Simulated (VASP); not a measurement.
Crystal: LiS4.

```xyz
5
Lattice="4.7275 0.0000 0.0000 0.0000 4.7275 0.0000 0.0000 0.0000 5.7994" Properties=species:S:1:pos:R:3 pbc="T T T"
Li    0.0000    0.0000    0.0000
S     1.2621    1.2621    2.8997
S     3.4654    3.4654    2.8997
S     3.4654    1.2621    2.8997
S     1.2621    3.4654    2.8997
```

The cell was built from a structure type or drawn by symmetry, and may not be a known phase.

```yaml
Program: VASP 6.6.1
Task: relaxation of cell and atoms
Functional: PBE
Potentials_or_basis: VASP PAW PBE potentials, release 64 (Li_sv, S)
Cutoff: 600 eV
k_mesh: 4 × 4 × 4
Occupations: gaussian, width 0.1 eV
Spin: no spin polarisation
```

At the start: pressure 4.1 GPa; volume 25.92 Å³/atom.

Q: Where does the relaxation end?

A: Over 13 steps the energy falls by 298.7 meV/atom and the volume is 19.68 Å³/atom (-24.1 %); space group P4/mmm (No. 123, to 0.1 Å) before and after.

The path:
```tsv
step	energy change (eV)	largest force (eV/Å)	pressure (GPa)	volume (Å³)
1	0.0000	0.0539	4.06	129.61
2	-0.5419	0.4941	-3.93	141.63
3	-0.5540	0.4302	-3.02	139.85
4	-0.8207	0.3040	-2.80	132.35
5	-1.3708	0.3573	-0.82	109.88
6	-1.4080	0.6690	0.63	102.34
7	-1.4076	0.5727	0.14	104.63
8	-1.4568	0.0189	-1.91	101.46
9	-1.4620	0.1136	-1.49	102.17
10	-1.4861	0.0537	0.49	96.30
11	-1.4874	0.0661	0.08	97.32
12	-1.4913	0.0462	0.08	97.75
13	-1.4936	0.0206	0.11	98.39
```

Final structure:
```cif
data_structure
_symmetry_space_group_name_H-M 'P 1'
_symmetry_Int_Tables_number 1
_cell_length_a 4.9642
_cell_length_b 4.9642
_cell_length_c 3.9925
_cell_angle_alpha 90.000
_cell_angle_beta 90.000
_cell_angle_gamma 90.000
_cell_volume 98.39
loop_
_atom_site_label
_atom_site_type_symbol
_atom_site_fract_x
_atom_site_fract_y
_atom_site_fract_z
_atom_site_occupancy
Li1 Li 0.00000 0.00000 0.00000 1
S1 S 0.27300 0.27300 0.50000 1
S2 S 0.72700 0.72700 0.50000 1
S3 S 0.72700 0.27300 0.50000 1
S4 S 0.27300 0.72700 0.50000 1
```

Caveat: the cutoff is under 1.25 times the usual one of these potentials, so pressure, stress and relaxed cells hold a basis-set (Pulay) error; the volume moved by over 15 % at a fixed basis, so the end points are rough; the highest band isn't always empty, so the run may have too few bands.

Timing: the PBE cell relaxation behind this (5 atoms in its input) took 4.5 min of wall time on one MPI rank of Intel Xeon Platinum 8488C (Sapphire Rapids). Launch command: `mpirun -np 1 vasp_std > vasp.out`. The host was shared with other jobs, which can slow a run.

A second look at the settings:

There is a warning in the output of the VASP run above:

```
Your highest band is occupied at some k-points! Unless you are
performing a calculation for an insulator or semiconductor, without
unoccupied bands, you have included TOO FEW BANDS!! Please increase
the parameter NBANDS in file INCAR to ensure that the highest band
is unoccupied at all k-points. It is always recommended to include
a few unoccupied bands to accelerate the convergence of
molecular-dynamics runs (even for insulators or semiconductors),
since the presence of unoccupied bands improves wavefunction
prediction and helps to suppress 'band-crossings'.
```

With 17 bands the highest one wasn't always empty. A run without an empty band can't tell whether further states should be occupied, and if they should, its results are off.

So the calculation was run again with this line in the INCAR, and nothing else changed:

```
NBANDS = 24
```

The warning no longer appears.

|  | first run | second run |
| --- | --- | --- |
| relaxed volume per atom (Å³) | 19.68 | 19.66 |
| relaxed length of the first cell vector (Å) | 4.964 | 4.966 |
| relaxed length of the third cell vector (Å) | 3.992 | 3.985 |

Here the values hardly move, which could only be known by checking. The table's cell vectors are those of the input file, which needn't be the axes named or drawn above.

Both runs used VASP 6.6.1, the later one in a build with local bug fixes. The second took 273 s on one core of an Intel Xeon 6975P-C, on a shared host.
